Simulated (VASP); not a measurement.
# MgO (Cm) in VASP: further runs

Runs on MgO. Level: PBEsol. Tasks: single point.

Program: VASP 6.6.1. These are calculated values, not measurements. Logs are shortened: lines on timing, memory, paths and dates and some standing lists are left out, and cuts for length are marked.

### 1 The cell of the first run

The structure is monoclinic, space group Cm (No. 8). The conventional cell has a = 5.961 Å, b = 5.961 Å, c = 4.215 Å, α = 90.00°, β = 90.00°, γ = 90.00°. Mg (site symmetry m) has 3 O at 1.59 to 2.03 Å within 2.1 Å. Within 3.1 Å of Mg (site symmetry m) lie 6 O at 2.11 Å and 11 Mg at 2.82 to 3.03 Å. Mg (site symmetry 1) has 6 O at 2.11 Å and 2 Mg at 2.52 to 2.76 Å within 2.8 Å. O (site symmetry 1) has 6 Mg at 2.03 to 2.32 Å within 2.7 Å. Within 2.2 Å of O (site symmetry m) lie 5 Mg at 1.59 to 2.11 Å. O (site symmetry m) has 6 Mg at 2.11 Å within 2.8 Å.

### 2 Single point, PBEsol (atom 1 (Mg) moved by -0.212 Å along [1 1 0] and -0.530 Å along [0 0 1])

INCAR

```
SYSTEM = MgO
PREC     = Accurate       ! precision mode
ENCUT    = 600            ! plane-wave cutoff, eV
EDIFF    = 1E-6           ! SCF threshold, eV
ISMEAR   = 0              ! smearing method
SIGMA    = 0.05           ! smearing width, eV
LREAL    = .FALSE.        ! projectors in reciprocal space
LASPH    = .TRUE.         ! aspherical terms in the spheres
NELM     = 120            ! most SCF steps
ALGO     = Normal         ! electronic algorithm
ISIF     = 2              ! what is computed and relaxed
LWAVE    = .FALSE.        ! write WAVECAR
LCHARG   = .TRUE.         ! write CHGCAR
GGA      = PS             ! functional
LELF     = .TRUE.         ! ELF
LVHAR    = .TRUE.       
NBANDS   = 42             ! bands
GGA_COMPAT= .FALSE.
```

KPOINTS

```
regular mesh
0
G
  6 6 6
  0 0 0
```

POSCAR

```
MgO
1.0
    4.2149416169      0.0000000000      0.0000000000
    0.0000000000     -4.2149416169      0.0000000000
    0.0000000000      0.0000000000     -4.2149416169
Mg O
4 4
Direct
   -0.0355655312      0.0355655312      0.1257431415
    0.5000000000      0.5000000000      0.0000000000
    0.5000000000      0.0000000000      0.5000000000
    0.0000000000      0.5000000000      0.5000000000
    0.5000000000      0.0000000000      0.0000000000
    0.0000000000      0.5000000000      0.0000000000
    0.0000000000      0.0000000000      0.5000000000
    0.5000000000      0.5000000000      0.5000000000
```

Potentials or basis: VASP PAW PBE potentials, release 64 (Mg_sv, O).

The run is started by

```
cat potpaw_PBE.64/Mg_sv/POTCAR potpaw_PBE.64/O/POTCAR > POTCAR
mpirun -np 1 vasp_std > vasp.out
```

OUTCAR:

```text
SYSTEM = MgO
   PREC = Accurate
   ENCUT = 600
   EDIFF = 1E-6
   ISMEAR = 0
   LREAL = .FALSE.
   LASPH = .TRUE.
   NELM = 120
   ISIF = 2
   GGA = PS

 ion  position               nearest neighbor table
   1  0.964  0.036  0.126-   7 1.59   6 2.03   5 2.03
   2  0.500  0.500  0.000-   5 2.11   6 2.11   8 2.11   8 2.11   5 2.11   6 2.11
   3  0.500  0.000  0.500-   5 2.11   7 2.11   8 2.11   5 2.11   8 2.11   7 2.11
   4  0.000  0.500  0.500-   6 2.11   7 2.11   8 2.11   6 2.11   7 2.11   8 2.11
   5  0.500  0.000  0.000-   1 2.03   2 2.11   3 2.11   3 2.11   2 2.11
   6  0.000  0.500  0.000-   1 2.03   2 2.11   4 2.11   4 2.11   2 2.11
   7  0.000  0.000  0.500-   1 1.59   3 2.11   4 2.11   4 2.11   3 2.11
   8  0.500  0.500  0.500-   2 2.11   3 2.11   4 2.11   2 2.11   3 2.11   4 2.11

  LATTYP: Found a simple cubic cell.
 ALAT       =     4.2149416169

  Lattice vectors:

 A1 = (   4.2149416169,   0.0000000000,   0.0000000000)
 A2 = (   0.0000000000,  -4.2149416169,   0.0000000000)
 A3 = (   0.0000000000,   0.0000000000,  -4.2149416169)

Analysis of symmetry for initial positions (statically):
=====================================================================
 Subroutine PRICEL returns:
 Original cell was already a primitive cell.

 Routine SETGRP: Setting up the symmetry group for a
 simple cubic supercell.

 Subroutine GETGRP returns: Found  2 space group operations
 (whereof  2 operations were pure point group operations)
 out of a pool of 48 trial point group operations.

The static configuration has the point symmetry C_1h.

Analysis of symmetry for dynamics (positions and initial velocities):
=====================================================================
 Subroutine PRICEL returns:
 Original cell was already a primitive cell.

 Routine SETGRP: Setting up the symmetry group for a
 simple cubic supercell.

 Subroutine GETGRP returns: Found  2 space group operations
 (whereof  2 operations were pure point group operations)
 out of a pool of 48 trial point group operations.

The dynamic configuration has the point symmetry C_1h.

 Subroutine INISYM returns: Found  2 space group operations
 (whereof  2 operations are pure point group operations),
 and found     1 'primitive' translations

----------------------------------------------------------------------------------------

[... 103 lines left out ...]
   NELM   =    120;   NELMIN=  2; NELMDL= -5     # of ELM steps
   EDIFF  = 0.1E-05   stopping-criterion for ELM
   LREAL  =      F    real-space projection
   EDIFFG = 0.1E-04   stopping-criterion for IOM
   NSW    =      0    number of steps for IOM
   IBRION =     -1    ionic relax: 0-MD 1-quasi-New 2-CG
   NFREE  =      0    steps in history (QN), initial steepest desc. (CG)
   ISIF   =      2    stress and relaxation
   ISYM   =      2    0-nonsym 1-usesym 2-fastsym
   POTIM  = 0.5000    time-step for ionic-motion
   TEBEG  =    0.0;   TEEND  =   0.0 temperature during run
   PSTRESS=    0.0 pullay stress
   NELECT =      64.0000    total number of electrons
   NUPDOWN=      -1.0000    fix difference up-down
   EMIN   =  10.00;   EMAX   =-10.00  energy-range for DOS
   EFERMI =   0.00;   METHOD = LEGACY
   ISMEAR =     0;   SIGMA  =   0.05  broadening in eV -4-tet -1-fermi 0-gaus
   EFERMI_NEDOS =   21; number of points for ismear=-14 and -15
   IALGO  =     38    algorithm
   IMIX   =      4    mixing-type and parameters
     AMIX     =   0.40;   BMIX     =  1.00
     AMIX_MAG =   1.60;   BMIX_MAG =  1.00
  volume/ion in A,a.u.               =       9.36        63.17
  Fermi-wavevector in a.u.,A,eV,Ry     =   1.553614  2.935906 32.840626  2.413718
  Thomas-Fermi vector in A             =   2.657820
   LORBIT       =      0    0 simple, 1 ext, 2 COOP (PROOUT), +10 PAW based schemes
   GGA     = PS    functional components
   LHFCALC =     F    Hartree Fock is set to
   AEXX    =    0.0000 exact exchange contribution
   IVDW    =     0    specifies the selected vdW correction
   LEPSILON=     F    determine dielectric tensor
   LRPA    =     F    only Hartree local field effects (RPA)
 non-spin polarized calculation
 Gauss-broadening in eV      SIGMA  =   0.05
  energy-cutoff  :      600.00
  volume of cell :       74.88
 maximum number of plane-waves:      2517
 NGX is ok and might be reduce to    36
   NGX = 17   NGY = 17   NGZ = 17

 number of electron      64.0000012 magnetization

 Free energy of the ion-electron system (eV)
  ---------------------------------------------------
  ext. energy  EPLUGINS =         0.00000000
  ---------------------------------------------------
  free energy    TOTEN  =       -47.60255901 eV

  energy without entropy =      -47.60255901  energy(sigma->0) =      -47.60255901

 E-fermi :   3.0732     XC(G=0): -11.5565

 val. band max:        2.7629308715   @ k =   0.0000   0.0000   0.0000
 cond. band min:       7.2747769478   @ k =   0.0000   0.0000   0.0000
 fundamental gap:      4.5118460763
 Fermi energy:         3.0732309459

 k-point     1 :       0.0000    0.0000    0.0000
  band No.  band energies     occupation
      1     -69.3108      2.00000
      2     -69.3044      2.00000
      3     -69.0203      2.00000
      4     -68.8266      2.00000
      5     -36.3174      2.00000
      6     -36.3100      2.00000
[... 1069 lines left out ...]
     41      15.1742      0.00000
     42      16.0617      0.00000

 [... further k-points ...]
[... 5 lines left out ...]
  --------------------------------------------------------------------------------------
  -------------------------------------------------------------------------------------
  Total        1.1535603      1.1535603     14.1889901      0.0220184     -0.8925155     -0.8925160
  in kB       24.6817629     24.6817629    303.5899415      0.4711088    -19.0964079    -19.0964169
  external PRESSURE =     117.6511558 kB  Pullay stress =       0.0000000 kB

 VOLUME and BASIS-vectors are now :
 -----------------------------------------------------------------------------
  energy-cutoff  :      600.00
  volume of cell :       74.88
      direct lattice vectors                 reciprocal lattice vectors
     4.214941617  0.000000000  0.000000000     0.237251210  0.000000000  0.000000000
     0.000000000 -4.214941617  0.000000000     0.000000000 -0.237251210  0.000000000
     0.000000000  0.000000000 -4.214941617     0.000000000  0.000000000 -0.237251210

 POSITION                                       TOTAL-FORCE (eV/Angst)
 -----------------------------------------------------------------------------------
      4.06503     -0.14991     -0.53000         0.531409      0.531409     12.009424
      2.10747     -2.10747      0.00000        -0.348257     -0.348257      0.370816
      2.10747      0.00000     -2.10747        -0.653595      0.178783     -1.442503
      0.00000     -2.10747     -2.10747         0.178783     -0.653595     -1.442503
      2.10747      0.00000      0.00000        -0.126555     -0.196802     -0.798600
      0.00000     -2.10747      0.00000        -0.196802     -0.126555     -0.798600
      0.00000      0.00000     -2.10747         0.542323      0.542323     -8.049922
      2.10747     -2.10747     -2.10747         0.072694      0.072694      0.151887
 -----------------------------------------------------------------------------------
    total drift:                               -0.000190     -0.000190      0.000412

  FREE ENERGIE OF THE ION-ELECTRON SYSTEM (eV)
  ---------------------------------------------------
  free  energy   TOTEN  =       -47.6025590074 eV

  energy  without entropy=      -47.6025590074  energy(sigma->0) =      -47.60255901
```

OSZICAR:

```text
N       E                     dE             d eps       ncg     rms          rms(c)
DAV:   1     0.838817588154E+03    0.83882E+03   -0.44743E+04  5784   0.202E+03
DAV:   2     0.253941092584E+02   -0.81342E+03   -0.78639E+03  6550   0.617E+02
DAV:   3    -0.450091567141E+02   -0.70403E+02   -0.69780E+02  8028   0.151E+02
DAV:   4    -0.533854036861E+02   -0.83762E+01   -0.83117E+01  8264   0.436E+01
DAV:   5    -0.538991619532E+02   -0.51376E+00   -0.51365E+00  7354   0.842E+00    0.168E+01
DAV:   6    -0.477099348875E+02    0.61892E+01   -0.18409E+01  6706   0.226E+01    0.589E+00
DAV:   7    -0.476649472137E+02    0.44988E-01   -0.11904E+00  6862   0.598E+00    0.328E+00
DAV:   8    -0.476074099570E+02    0.57537E-01   -0.18849E-01  6672   0.316E+00    0.559E-01
DAV:   9    -0.476017860944E+02    0.56239E-02   -0.25245E-02  6956   0.104E+00    0.189E-01
DAV:  10    -0.476025687641E+02   -0.78267E-03   -0.62841E-03  7154   0.410E-01    0.146E-01
DAV:  11    -0.476025464205E+02    0.22344E-04   -0.67398E-04  7372   0.184E-01    0.437E-02
DAV:  12    -0.476025600220E+02   -0.13602E-04   -0.71081E-05  7458   0.549E-02    0.133E-02
DAV:  13    -0.476025589186E+02    0.11035E-05   -0.76737E-06  6402   0.217E-02    0.618E-03
DAV:  14    -0.476025590074E+02   -0.88872E-07   -0.17648E-06  5760   0.909E-03
   1 F= -.47602559E+02 E0= -.47602559E+02  d E =-.245093E-20
```

stdout:

```text
POSCAR found type information on POSCAR MgO
 POSCAR found :  2 types and       8 ions
 scaLAPACK will be used
 -----------------------------------------------------------------------------
|                                                                             |
|                                                                             |
|     You enforced a specific xc type in the INCAR file but a different [...] |
|     I HOPE YOU KNOW WHAT YOU ARE DOING!                                     |
|                                                                             |
 -----------------------------------------------------------------------------

 LDA part: xc-table for (Slater+PW92), standard interpolation
 POSCAR, INCAR and KPOINTS ok, starting setup
 FFT: planning ... GRIDC
 FFT: planning ... GRID_SOFT
 FFT: planning ... GRID
 WAVECAR not read
 entering main loop
```

Run time: 2.7 min. Hardware: 1 thread of Intel Xeon Platinum 8375C at 2.90GHz (Ice Lake), shared host; peak memory 0.32 GiB.

What came out:

- Free energy: -47.6026 eV
- Pressure: 11.8 GPa
- Largest force: 12.033 eV/Å
- Band gap on the k mesh: 4.51 eV

Forces on the atoms (eV/Å):
```
Mg   0.531  0.531 12.009
Mg  -0.348 -0.348  0.371
Mg  -0.654  0.179 -1.443
Mg   0.179 -0.654 -1.443
O   -0.127 -0.197 -0.799
O   -0.197 -0.127 -0.799
O    0.542  0.542 -8.050
O    0.073  0.073  0.152
```

Stress tensor (GPa, compression positive):
```
 2.47  0.05 -1.91
 0.05  2.47 -1.91
-1.91 -1.91 30.36
```

Caveat: the cell differs from its parent crystal (atom 1 (Mg) moved by -0.212 Å along [1 1 0] and -0.530 Å along [0 0 1]); the cutoff is under 1.25 times the usual one of these potentials, so pressure, stress and relaxed cells hold a basis-set (Pulay) error; the cell stands under pressure; the PAW data sets were made with another functional, which shifts forces and pressure a little.

[end of part 1 of 2]

Checking the settings:

There is a fault in the input of one of the VASP runs behind these results (MgO, PBEsol, 6×6×6 mesh, Mg_sv). ENCUT = 600 eV leaves little margin over the default cutoff (ENMAX) of the Mg_sv potential. An incomplete basis shows most in the stress, where it acts as a false pressure (Pulay stress), and so also in a relaxed cell. The usual choice for stresses is about 1.3 times the largest ENMAX.

So the calculation was run again with this line in the INCAR, and nothing else changed:

```
ENCUT = 650
```

|  | first run | second run |
| --- | --- | --- |
| pressure (GPa) | 11.77 | 11.38 |
| gap on the k mesh (eV) | 4.51 | 4.51 |
| largest force on an atom (eV/Å) | 12.033 | 12.026 |

With the change the pressure falls by 0.39 GPa. As far as this setting goes, the second run's values are the better ones. The other settings and the input cell are as before, and weren't tested.

Both runs used VASP 6.6.1, the later one in a build with local bug fixes that don't change this comparison. The second took 193 s on one core of an Intel Xeon Platinum 8259CL, on a shared host.
